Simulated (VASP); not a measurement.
Runs of VASP 6.6.1 on MgHgO2. Symmetry: P-4m2, No. 115, tetragonal system. The conventional cell has a = 3.388 Å, b = 3.388 Å, c = 5.039 Å, α = 90.00°, β = 90.00°, γ = 90.00°. Within 2.6 Å of Mg (site symmetry -4m2) lie 4 O at 1.98 Å. O (site symmetry 2mm) has 2 Mg at 1.98 Å and 2 Hg at 2.26 Å within 2.6 Å. Within 3.0 Å of Hg (site symmetry -4m2) lie 4 O at 2.26 Å. 

| level | potentials or basis | k mesh | cutoff (eV) | smearing | grid for exact exchange (PRECFOCK) | screening parameter | second run | gap on the mesh (eV) | pressure (GPa) | largest force (eV/Å) |
| --- | --- | --- | --- | --- | --- | --- | --- | --- | --- | --- |
| PBE | VASP PAW PBE potentials, release 64 (Mg, O, Hg) | 6 × 6 × 4 | 520 | fermi-dirac 0.02 eV | - | - | - | - | 4.3 | 0.17 |
| HSE06 | VASP PAW PBE potentials, release 64 (Mg, O, Hg) | 4 × 4 × 2 | 520 | fermi-dirac 0.02 eV | Normal | 0.2079 1/Å | - | (c) | 0.1 | 0.12 |
| PBE | VASP PAW PBE potentials, release 64 (Mg_sv, O, Hg_sv_GW) | 6 × 6 × 4 | 600 | fermi-dirac 0.02 eV | - | - | valence_matched | - | (b) | (a) |
| PBE | VASP PAW PBE potentials, release 64 (Mg, O, Hg) | 6 × 6 × 4 | 520 | methfessel-paxton 0.2 eV | - | - | - | 0.02 | 4.3 | 0.17 |
| PBE | VASP PAW PBE potentials, release 64 (Mg_sv, O, Hg_sv_GW) | 6 × 6 × 4 | 600 | methfessel-paxton 0.2 eV | - | - | valence_matched | - | 3.8 | 0.04 |

Alike in all rows: task single point; no spin polarisation; cell as given.

Question: Fill in the values left out.

Answer: (a) 0.05; (b) 3.9; (c) 1.23.

Caveats: some runs use coarse meshes; spin-orbit coupling is left out, which moves the levels of the heavy elements; the cutoff is under 1.25 times the usual one of these potentials, so pressure, stress and relaxed cells hold a basis-set (Pulay) error (some runs); the PAW data sets were made with another functional, which shifts forces and pressure a little (some runs).

A k mesh can miss the band edges, and the runs leave out spin-orbit coupling on Hg.

The runs don't all hold the same shells in valence.

A second look at the settings:

There is a fault in the input of some of the VASP runs behind these results. With these potentials the plane-wave cutoff is too low for an accurate stress. An incomplete basis shows most in the stress, where it acts as a false pressure (Pulay stress), and so also in a relaxed cell. The usual choice for stresses is about 1.3 times the largest ENMAX.

The runs in the next table were repeated with the change shown and all else as before. No other runs are compared here.

| run | change | quantity | first run | second run |
| --- | --- | --- | --- | --- |
| MgHgO2, PBE, 6×6×4 mesh, Mg_sv Hg_sv_GW, ISMEAR 1, SIGMA 0.2 | ENCUT 600 → 650 | pressure (GPa) | 3.84 | 3.63 |
| MgHgO2, PBE, 6×6×4 mesh, Mg_sv Hg_sv_GW, ISMEAR -1, SIGMA 0.02 | ENCUT 600 → 650 | pressure (GPa) | 3.86 | 3.65 |

As far as this setting goes, the second runs' values are the better ones. The other settings and the input cells are as before, and weren't tested. What the text above works out from the first values needs another look.

All runs used VASP 6.6.1, the later ones in a build with local bug fixes that don't change this comparison. The second runs took 33 s to 47 s each on one core of an Intel Xeon, on a shared host.

The runs were launched with:

```sh
mpirun -np 1 vasp_std > vasp.out
```
